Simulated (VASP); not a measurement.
# ZrC with r2SCAN + rVV10: from relaxation to properties, part 4 of 7

Wanted: the relaxed cell of ZrC and its properties. The start is a cell from a database of measured crystal structures.

VASP 6.6.1; r2SCAN with rVV10; plane waves and PAW (Zr_sv, C).

So far. Step 5 (Bands along the symmetry lines (r2SCAN + rVV10)): Of the bands kept, 4 cross the Fermi level on this path. Step 6 (Density of states (r2SCAN + rVV10)): The finer mesh and the other smearing move the Fermi level by +0.04 eV from the 10×10×10 run, a small shift, which tests the Fermi level alone. Of the states within 0.3 eV of the Fermi level, the largest shares in the PAW spheres are C p 29 % and Zr d 23 %. The rest lies in smaller channels or between the spheres.

The database entry behind the starting cell differs from later determinations by our own check (an axis about 0.7 % long against later determinations), so it need not match the best structure at ambient conditions.

## 7. Volume scan with r2SCAN + rVV10

An equation of state needs energies on both sides of the minimum, all on one mesh and cutoff.

File INCAR:

```
SYSTEM = ZrC
PREC = Accurate
ENCUT = 520
EDIFF = 1E-06
NELM = 100
ISMEAR = 0
SIGMA = 0.05
LREAL = .FALSE.
ALGO = Normal
METAGGA = R2SCAN
LUSE_VDW = .TRUE.
IVDW_NL = 2
BPARAM = 11.95
CPARAM = 0.0093
LASPH = .TRUE.
NBANDS = 14
LORBIT = 11
LWAVE = .FALSE.
LCHARG = .FALSE.
KPAR = 2
ISIF = 2
```

File POSCAR:

```
ZrC
1.0
    0.0000000000      2.3050967548      2.3050967548
    2.3050967548      0.0000000000      2.3050967548
    2.3050967548      2.3050967548      0.0000000000
Zr C
1 1
Direct
    0.5000000000      0.5000000000      0.5000000000
    0.0000000000      0.0000000000      0.0000000000
```

File KPOINTS:

```
Automatic mesh
0
Gamma
10 10 10
0 0 0
```

The projector-augmented-wave data sets are Zr_sv and C (PBE family, release 64).

Run with:

```bash
$ mpirun -np 2 vasp_std
```

The program printed:

```text
[... set-up lines as in an earlier step ...]
 entering main loop
       N       E                     dE             d eps       ncg     rms          rms(c)
Total rVV10 correction in eV:      0.2204162    16.0595469
Total rVV10 correction in eV:      0.2204162    16.0595469
DAV:   1     0.883241376349E+02    0.88324E+02   -0.90383E+03  1316   0.120E+03
DAV:   2    -0.361481719298E+02   -0.12447E+03   -0.11599E+03  1634   0.318E+02
DAV:   3    -0.438072399455E+02   -0.76591E+01   -0.75713E+01  2312   0.645E+01
DAV:   4    -0.439888049490E+02   -0.18157E+00   -0.18152E+00  1474   0.693E+00
DAV:   5    -0.439899604727E+02   -0.11555E-02   -0.11553E-02  1804   0.622E-01    0.245E+01
Total rVV10 correction in eV:      0.2276391    16.0595467
Total rVV10 correction in eV:      0.2276391    16.0595467
DAV:   6    -0.342647261240E+02    0.97252E+01   -0.74181E+00  1710   0.265E+01    0.717E+00
Total rVV10 correction in eV:      0.2252814    16.0595469
Total rVV10 correction in eV:      0.2252814    16.0595469
DAV:   7    -0.343866140582E+02   -0.12189E+00   -0.30372E-01  1388   0.470E+00    0.492E+00
Total rVV10 correction in eV:      0.2234644    16.0595469
Total rVV10 correction in eV:      0.2234644    16.0595469
DAV:   8    -0.344143031307E+02   -0.27689E-01   -0.10806E-01  1714   0.312E+00    0.217E+00
Total rVV10 correction in eV:      0.2240561    16.0595468
Total rVV10 correction in eV:      0.2240561    16.0595468
DAV:   9    -0.344110126675E+02    0.32905E-02   -0.82127E-03  1552   0.954E-01    0.481E-01
Total rVV10 correction in eV:      0.2249716    16.0595468
Total rVV10 correction in eV:      0.2249716    16.0595468
DAV:  10    -0.344114665416E+02   -0.45387E-03   -0.38976E-03  1644   0.667E-01    0.253E-01
Total rVV10 correction in eV:      0.2248193    16.0595468
Total rVV10 correction in eV:      0.2248193    16.0595468
DAV:  11    -0.344112952356E+02    0.17131E-03   -0.31463E-04  1528   0.235E-01    0.379E-02
Total rVV10 correction in eV:      0.2248423    16.0595468
Total rVV10 correction in eV:      0.2248423    16.0595468
DAV:  12    -0.344112849501E+02    0.10285E-04   -0.53453E-05  1980   0.712E-02    0.127E-02
Total rVV10 correction in eV:      0.2248521    16.0595468
Total rVV10 correction in eV:      0.2248521    16.0595468
DAV:  13    -0.344112856842E+02   -0.73406E-06   -0.14299E-06  1064   0.133E-02
Total rVV10 correction in eV:      0.2248492    16.0595468
Total rVV10 correction in eV:      0.2248492    16.0595468
Total rVV10 correction in eV:      0.2248508    16.0595468
Total rVV10 correction in eV:      0.2248508    16.0595468
   1 F= -.34411286E+02 E0= -.34411260E+02  d E =-.510773E-04
```

Wall time 48 s (2 MPI ranks of AMD EPYC 7R43, shared host); peak memory 0.37 GiB.

Parts of OUTCAR (step 7):

```text
   ENCUT  =  520.0 eV  38.22 Ry    6.18 a.u.   6.06  6.06  6.06*2*pi/ulx,y,z

   NELECT =      16.0000    total number of electrons

 E-fermi :  10.3208

 k-point     1 :       0.0000    0.0000    0.0000
  band No.  band energies     occupation
      1     -39.2432      2.00000
      2     -16.2027      2.00000
      3     -16.2027      2.00000
      4     -16.2027      2.00000
      5      -1.9264      2.00000
      6      11.2575      0.00000
      7      11.2575      0.00000
      8      11.2575      0.00000
      9      11.6540      0.00000
     10      11.6540      0.00000
    ...

  Total        2.4769780      2.4769780      2.4769780      0.0000000     -0.0000000     -0.0000000
  in kB      162.0075534    162.0075534    162.0075534      0.0000000     -0.0000000     -0.0000000
  external PRESSURE =     162.0075534 kB  Pullay stress =       0.0000000 kB

 POSITION                                       TOTAL-FORCE (eV/Angst)
 -----------------------------------------------------------------------------------
      2.30510      2.30510      2.30510         0.000000      0.000000      0.000000
      0.00000      0.00000      0.00000         0.000000      0.000000     -0.000000
 -----------------------------------------------------------------------------------
    total drift:                                0.000000     -0.000000      0.000000

  FREE ENERGIE OF THE ION-ELECTRON SYSTEM (eV)
  ---------------------------------------------------
  free  energy   TOTEN  =       -34.4112856842 eV

  energy  without entropy=      -34.4112346069  energy(sigma->0) =      -34.41126015

[... 3 parts as in an earlier step ...]

[... 13 further parts left out ...]
```

The scan keeps the cell's shape and the fractional positions fixed.

Numbers from this step:

```yaml
bands: 14
irreducible_k_points: 47
free_energy_toten: -34.41 eV
fermi_energy: 10.32 eV
pressure: 16.20 GPa
```

The pressure here is 16.20 GPa.

## 8. Volume scan with r2SCAN + rVV10 (run 2)

INCAR is that of step 7.

File POSCAR:

```
ZrC
1.0
    0.0000000000      2.3213303654      2.3213303654
    2.3213303654      0.0000000000      2.3213303654
    2.3213303654      2.3213303654      0.0000000000
Zr C
1 1
Direct
    0.5000000000      0.5000000000      0.5000000000
    0.0000000000      0.0000000000      0.0000000000
```

KPOINTS is that of step 7.

Run with:

```bash
$ mpirun -np 2 vasp_std
```

The program printed:

```text
[... set-up lines as in an earlier step ...]
 entering main loop
       N       E                     dE             d eps       ncg     rms          rms(c)
Total rVV10 correction in eV:      0.2245344    16.0595469
Total rVV10 correction in eV:      0.2245344    16.0595469
DAV:   1     0.828673629806E+02    0.82867E+02   -0.89325E+03  1324   0.119E+03
DAV:   2    -0.364234913126E+02   -0.11929E+03   -0.11276E+03  1676   0.313E+02
DAV:   3    -0.438886520600E+02   -0.74652E+01   -0.74029E+01  2246   0.639E+01
DAV:   4    -0.440450962318E+02   -0.15644E+00   -0.15625E+00  1552   0.686E+00
DAV:   5    -0.440460946291E+02   -0.99840E-03   -0.99837E-03  1786   0.579E-01    0.235E+01
Total rVV10 correction in eV:      0.2316721    16.0595468
Total rVV10 correction in eV:      0.2316721    16.0595468
DAV:   6    -0.343071330292E+02    0.97390E+01   -0.75182E+00  1716   0.265E+01    0.673E+00
Total rVV10 correction in eV:      0.2290353    16.0595469
Total rVV10 correction in eV:      0.2290353    16.0595469
DAV:   7    -0.344298719045E+02   -0.12274E+00   -0.30645E-01  1388   0.471E+00    0.468E+00
Total rVV10 correction in eV:      0.2269402    16.0595469
Total rVV10 correction in eV:      0.2269402    16.0595469
DAV:   8    -0.344572662445E+02   -0.27394E-01   -0.11166E-01  1582   0.322E+00    0.211E+00
Total rVV10 correction in eV:      0.2275826    16.0595469
Total rVV10 correction in eV:      0.2275826    16.0595469
DAV:   9    -0.344540539097E+02    0.32123E-02   -0.10059E-02  1538   0.104E+00    0.521E-01
Total rVV10 correction in eV:      0.2283758    16.0595469
Total rVV10 correction in eV:      0.2283758    16.0595469
DAV:  10    -0.344543624515E+02   -0.30854E-03   -0.29400E-03  1574   0.582E-01    0.138E-01
Total rVV10 correction in eV:      0.2283894    16.0595469
Total rVV10 correction in eV:      0.2283894    16.0595469
DAV:  11    -0.344542886109E+02    0.73841E-04   -0.15396E-04  1592   0.163E-01    0.362E-02
Total rVV10 correction in eV:      0.2284074    16.0595469
Total rVV10 correction in eV:      0.2284074    16.0595469
DAV:  12    -0.344542787604E+02    0.98505E-05   -0.23066E-05  1858   0.501E-02    0.210E-02
Total rVV10 correction in eV:      0.2284184    16.0595469
Total rVV10 correction in eV:      0.2284184    16.0595469
DAV:  13    -0.344542792112E+02   -0.45078E-06   -0.26684E-06  1406   0.172E-02
Total rVV10 correction in eV:      0.2284164    16.0595469
Total rVV10 correction in eV:      0.2284164    16.0595469
Total rVV10 correction in eV:      0.2284167    16.0595469
Total rVV10 correction in eV:      0.2284167    16.0595469
   1 F= -.34454279E+02 E0= -.34454209E+02  d E =-.140259E-03
```

Elapsed: 47 s, on 2 MPI ranks; peak memory 0.37 GiB; 91 s of CPU time.

Parts of OUTCAR (step 8):

```text
   ENCUT  =  520.0 eV  38.22 Ry    6.18 a.u.   6.10  6.10  6.10*2*pi/ulx,y,z

   NELECT =      16.0000    total number of electrons

 E-fermi :  10.0701

 k-point     1 :       0.0000    0.0000    0.0000
  band No.  band energies     occupation
      1     -39.5757      2.00000
      2     -16.5532      2.00000
      3     -16.5532      2.00000
      4     -16.5532      2.00000
      5      -2.1050      2.00000
      6      11.0026      0.00000
      7      11.0026      0.00000
      8      11.0026      0.00000
      9      11.3966      0.00000
     10      11.3966      0.00000
    ...

  Total        1.5951036      1.5951036      1.5951036      0.0000000      0.0000000      0.0000000
  in kB      102.1547654    102.1547654    102.1547654      0.0000000      0.0000000      0.0000000
  external PRESSURE =     102.1547654 kB  Pullay stress =       0.0000000 kB

 POSITION                                       TOTAL-FORCE (eV/Angst)
 -----------------------------------------------------------------------------------
      2.32133      2.32133      2.32133         0.000000      0.000000      0.000000
      0.00000      0.00000      0.00000        -0.000000     -0.000000     -0.000000
 -----------------------------------------------------------------------------------
    total drift:                                0.000000     -0.000000      0.000000

  FREE ENERGIE OF THE ION-ELECTRON SYSTEM (eV)
  ---------------------------------------------------
  free  energy   TOTEN  =       -34.4542792112 eV

  energy  without entropy=      -34.4541389518  energy(sigma->0) =      -34.45420908

[... 4 parts as in an earlier step ...]

[... 12 further parts left out ...]
```

This step gave:

| Property | Result |
| --- | --- |
| free energy (TOTEN) | -34.45 eV |
| energy at zero smearing | -34.45 eV |
| Fermi energy | 10.07 eV |
| pressure | 10.22 GPa |

The pressure falls from 16.20 to 10.22 GPa.

The run ends at a pressure of 10.22 GPa.

## 9. Volume scan with r2SCAN + rVV10 (run 3)

INCAR is that of step 8.

File POSCAR:

```
ZrC
1.0
    0.0000000000      2.3373400463      2.3373400463
    2.3373400463      0.0000000000      2.3373400463
    2.3373400463      2.3373400463      0.0000000000
Zr C
1 1
Direct
    0.5000000000      0.5000000000      0.5000000000
    0.0000000000      0.0000000000      0.0000000000
```

KPOINTS is that of step 8.

Run with:

```bash
$ mpirun -np 2 vasp_std
```

The program printed:

```text
[... set-up lines as in an earlier step ...]
 entering main loop
       N       E                     dE             d eps       ncg     rms          rms(c)
Total rVV10 correction in eV:      0.2285795    16.0595469
Total rVV10 correction in eV:      0.2285795    16.0595469
DAV:   1     0.854113451117E+02    0.85411E+02   -0.90338E+03  1324   0.119E+03
DAV:   2    -0.362958581042E+02   -0.12171E+03   -0.11412E+03  1670   0.310E+02
DAV:   3    -0.439447106066E+02   -0.76489E+01   -0.75708E+01  2336   0.637E+01
DAV:   4    -0.440831665160E+02   -0.13846E+00   -0.13832E+00  1524   0.672E+00
DAV:   5    -0.440842797694E+02   -0.11133E-02   -0.11132E-02  1806   0.592E-01    0.225E+01
Total rVV10 correction in eV:      0.2356188    16.0595468
Total rVV10 correction in eV:      0.2356188    16.0595468
DAV:   6    -0.343310771063E+02    0.97532E+01   -0.76138E+00  1710   0.265E+01    0.633E+00
Total rVV10 correction in eV:      0.2327113    16.0595468
Total rVV10 correction in eV:      0.2327113    16.0595468
DAV:   7    -0.344546144139E+02   -0.12354E+00   -0.30880E-01  1376   0.472E+00    0.444E+00
[...]
Total rVV10 correction in eV:      0.2310410    16.0595468
Total rVV10 correction in eV:      0.2310410    16.0595468
DAV:   9    -0.344786442211E+02    0.31788E-02   -0.11223E-02  1546   0.107E+00    0.569E-01
Total rVV10 correction in eV:      0.2317245    16.0595468
Total rVV10 correction in eV:      0.2317245    16.0595468
DAV:  10    -0.344788145303E+02   -0.17031E-03   -0.22127E-03  1636   0.510E-01    0.502E-02
Total rVV10 correction in eV:      0.2319002    16.0595468
Total rVV10 correction in eV:      0.2319002    16.0595468
DAV:  11    -0.344788163741E+02   -0.18438E-05   -0.15491E-04  1608   0.129E-01    0.380E-02
Total rVV10 correction in eV:      0.2319110    16.0595468
Total rVV10 correction in eV:      0.2319110    16.0595468
DAV:  12    -0.344788075709E+02    0.88032E-05   -0.11294E-05  1532   0.367E-02    0.287E-02
Total rVV10 correction in eV:      0.2319265    16.0595468
Total rVV10 correction in eV:      0.2319265    16.0595468
DAV:  13    -0.344788071356E+02    0.43531E-06   -0.53175E-06  1454   0.252E-02
Total rVV10 correction in eV:      0.2319256    16.0595468
Total rVV10 correction in eV:      0.2319256    16.0595468
Total rVV10 correction in eV:      0.2319251    16.0595468
Total rVV10 correction in eV:      0.2319251    16.0595468
   1 F= -.34478807E+02 E0= -.34478662E+02  d E =-.289914E-03
```

Run time: 70 s. Hardware: 2 MPI ranks; peak memory 0.47 GiB; 2.3 min of CPU time.

OUTCAR, selected parts (step 9):

```text
  Total        0.7691625      0.7691625      0.7691625      0.0000000      0.0000000     -0.0000000
  in kB       48.2539623     48.2539623     48.2539623      0.0000000      0.0000000     -0.0000000
  external PRESSURE =      48.2539623 kB  Pullay stress =       0.0000000 kB

 POSITION                                       TOTAL-FORCE (eV/Angst)
 -----------------------------------------------------------------------------------
      2.33734      2.33734      2.33734        -0.000000      0.000000      0.000000
      0.00000      0.00000      0.00000         0.000000     -0.000000     -0.000000
 -----------------------------------------------------------------------------------
    total drift:                                0.000000      0.000000      0.000000

  FREE ENERGIE OF THE ION-ELECTRON SYSTEM (eV)
  ---------------------------------------------------
  free  energy   TOTEN  =       -34.4788071356 eV

  energy  without entropy=      -34.4785172214  energy(sigma->0) =      -34.47866218

[... 1 part as in an earlier step ...]

[... 2 further parts left out ...]
[key lines of the parts left out:]
E-fermi :   9.8321
```

The pressure falls from 10.22 to 4.83 GPa.

The run ends at a pressure of 4.83 GPa.

## 10. Volume scan with r2SCAN + rVV10 (run 4)

INCAR is that of step 9.

File POSCAR:

```
ZrC
1.0
    0.0000000000      2.3531333635      2.3531333635
    2.3531333635      0.0000000000      2.3531333635
    2.3531333635      2.3531333635      0.0000000000
Zr C
1 1
Direct
    0.5000000000      0.5000000000      0.5000000000
    0.0000000000      0.0000000000      0.0000000000
```

KPOINTS is that of step 9.

Run with:

```bash
$ mpirun -np 2 vasp_std
```

The program printed:

```text
[... set-up lines as in an earlier step ...]
 entering main loop
       N       E                     dE             d eps       ncg     rms          rms(c)
Total rVV10 correction in eV:      0.2325529    16.0595469
Total rVV10 correction in eV:      0.2325529    16.0595469
[... 5 cycles as in an earlier step ...]
Total rVV10 correction in eV:      0.2394909    16.0595469
Total rVV10 correction in eV:      0.2394909    16.0595469
[... 1 cycle as in an earlier step ...]
Total rVV10 correction in eV:      0.2363163    16.0595469
Total rVV10 correction in eV:      0.2363163    16.0595469
[... 1 cycle as in an earlier step ...]
Total rVV10 correction in eV:      0.2337694    16.0595469
Total rVV10 correction in eV:      0.2337694    16.0595469
[... 1 cycle as in an earlier step ...]
Total rVV10 correction in eV:      0.2344390    16.0595469
Total rVV10 correction in eV:      0.2344390    16.0595469
[... 1 cycle as in an earlier step ...]
Total rVV10 correction in eV:      0.2350039    16.0595469
Total rVV10 correction in eV:      0.2350039    16.0595469
[... 1 cycle as in an earlier step ...]
Total rVV10 correction in eV:      0.2353503    16.0595469
Total rVV10 correction in eV:      0.2353503    16.0595469
[... 1 cycle as in an earlier step ...]
Total rVV10 correction in eV:      0.2353533    16.0595469
Total rVV10 correction in eV:      0.2353533    16.0595469
[... 1 cycle as in an earlier step ...]
Total rVV10 correction in eV:      0.2353736    16.0595469
Total rVV10 correction in eV:      0.2353736    16.0595469
[... 1 cycle as in an earlier step ...]
Total rVV10 correction in eV:      0.2353730    16.0595469
Total rVV10 correction in eV:      0.2353730    16.0595469
[... 1 cycle as in an earlier step ...]
Total rVV10 correction in eV:      0.2353755    16.0595469
Total rVV10 correction in eV:      0.2353755    16.0595469
Total rVV10 correction in eV:      0.2353762    16.0595469
Total rVV10 correction in eV:      0.2353762    16.0595469
   1 F= -.34486706E+02 E0= -.34486533E+02  d E =-.345354E-03
```

Wall time 73 s (2 MPI ranks); peak memory 0.46 GiB; 2.4 min of CPU time.

Parts of OUTCAR (step 10):

```text
[... 6 parts as in an earlier step ...]

[... 1 further part left out ...]
[key lines of the parts left out:]
E-fermi :   9.6029
```

The pressure falls from 4.83 to -0.02 GPa.

The run ends at a pressure of -0.02 GPa.

## 11. Volume scan with r2SCAN + rVV10 (run 5)

INCAR is that of step 10.

File POSCAR:

```
ZrC
1.0
    0.0000000000      2.3687174823      2.3687174823
    2.3687174823      0.0000000000      2.3687174823
    2.3687174823      2.3687174823      0.0000000000
Zr C
1 1
Direct
    0.5000000000      0.5000000000      0.5000000000
    0.0000000000      0.0000000000      0.0000000000
```

KPOINTS is that of step 10.

Run with:

```bash
$ mpirun -np 2 vasp_std
```

The program printed:

```text
[... set-up lines as in an earlier step ...]
 entering main loop
       N       E                     dE             d eps       ncg     rms          rms(c)
Total rVV10 correction in eV:      0.2364560    16.0595469
Total rVV10 correction in eV:      0.2364560    16.0595469
DAV:   1     0.842248306145E+02    0.84225E+02   -0.87064E+03  1316   0.117E+03
DAV:   2    -0.364400301140E+02   -0.12066E+03   -0.11267E+03  1664   0.312E+02
DAV:   3    -0.440427566609E+02   -0.76027E+01   -0.75388E+01  2378   0.617E+01
DAV:   4    -0.441129557521E+02   -0.70199E-01   -0.70166E-01  1518   0.572E+00
DAV:   5    -0.441137392499E+02   -0.78350E-03   -0.78347E-03  1760   0.489E-01    0.208E+01
Total rVV10 correction in eV:      0.2432919    16.0595469
Total rVV10 correction in eV:      0.2432919    16.0595469
DAV:   6    -0.343318411813E+02    0.97819E+01   -0.77886E+00  1716   0.264E+01    0.563E+00
Total rVV10 correction in eV:      0.2398588    16.0595469
Total rVV10 correction in eV:      0.2398588    16.0595469
DAV:   7    -0.344559695237E+02   -0.12413E+00   -0.30421E-01  1388   0.475E+00    0.402E+00
[...]
Total rVV10 correction in eV:      0.2382179    16.0595469
Total rVV10 correction in eV:      0.2382179    16.0595469
DAV:  10    -0.344795014747E+02    0.96441E-04   -0.10307E-03  1688   0.348E-01    0.313E-01
Total rVV10 correction in eV:      0.2387230    16.0595469
Total rVV10 correction in eV:      0.2387230    16.0595469
DAV:  11    -0.344795515141E+02   -0.50039E-04   -0.78678E-04  1796   0.273E-01    0.505E-02
Total rVV10 correction in eV:      0.2387269    16.0595469
Total rVV10 correction in eV:      0.2387269    16.0595469
DAV:  12    -0.344795435523E+02    0.79618E-05   -0.17621E-05  1522   0.464E-02    0.297E-02
Total rVV10 correction in eV:      0.2387487    16.0595469
Total rVV10 correction in eV:      0.2387487    16.0595469
DAV:  13    -0.344795381628E+02    0.53895E-05   -0.15115E-05  1548   0.442E-02    0.146E-03
Total rVV10 correction in eV:      0.2387470    16.0595469
Total rVV10 correction in eV:      0.2387470    16.0595469
DAV:  14    -0.344795385896E+02   -0.42680E-06   -0.81640E-07   960   0.948E-03
Total rVV10 correction in eV:      0.2387484    16.0595469
Total rVV10 correction in eV:      0.2387484    16.0595469
Total rVV10 correction in eV:      0.2387484    16.0595469
Total rVV10 correction in eV:      0.2387484    16.0595469
   1 F= -.34479539E+02 E0= -.34479403E+02  d E =-.271315E-03
```

It took 76 s on 2 MPI ranks; peak memory 0.47 GiB; 2.5 min of CPU time.

OUTCAR, selected parts (step 11):

```text
  Total       -0.7337246     -0.7337246     -0.7337246     -0.0000000     -0.0000000      0.0000000
  in kB      -44.2256145    -44.2256145    -44.2256145     -0.0000000     -0.0000000      0.0000000
  external PRESSURE =     -44.2256145 kB  Pullay stress =       0.0000000 kB

 POSITION                                       TOTAL-FORCE (eV/Angst)
 -----------------------------------------------------------------------------------
      2.36872      2.36872      2.36872        -0.000000      0.000000      0.000000
      0.00000      0.00000      0.00000         0.000000     -0.000000     -0.000000
 -----------------------------------------------------------------------------------
    total drift:                                0.000000      0.000000      0.000000

  FREE ENERGIE OF THE ION-ELECTRON SYSTEM (eV)
  ---------------------------------------------------
  free  energy   TOTEN  =       -34.4795385896 eV

  energy  without entropy=      -34.4792672750  energy(sigma->0) =      -34.47940293

[... 1 part as in an earlier step ...]

[... 2 further parts left out ...]
[key lines of the parts left out:]
E-fermi :   9.3816
```

The pressure falls from -0.02 to -4.42 GPa.

The run ends at a pressure of -4.42 GPa.

[end of part 4 of 7]

[Lines on the potential files, build, host, timing and source positions are cut from VASP's logs without a mark.]

[Logs are printed without paths, hosts, clocks, repeated set-up lines and the standing remarks that a program may print on its own settings, such as how far it seeks lower states.]

[Hosts, paths, dates, database ids (printed as entryN), source tags and the programs' standing remarks are cut or masked in the printed files.]
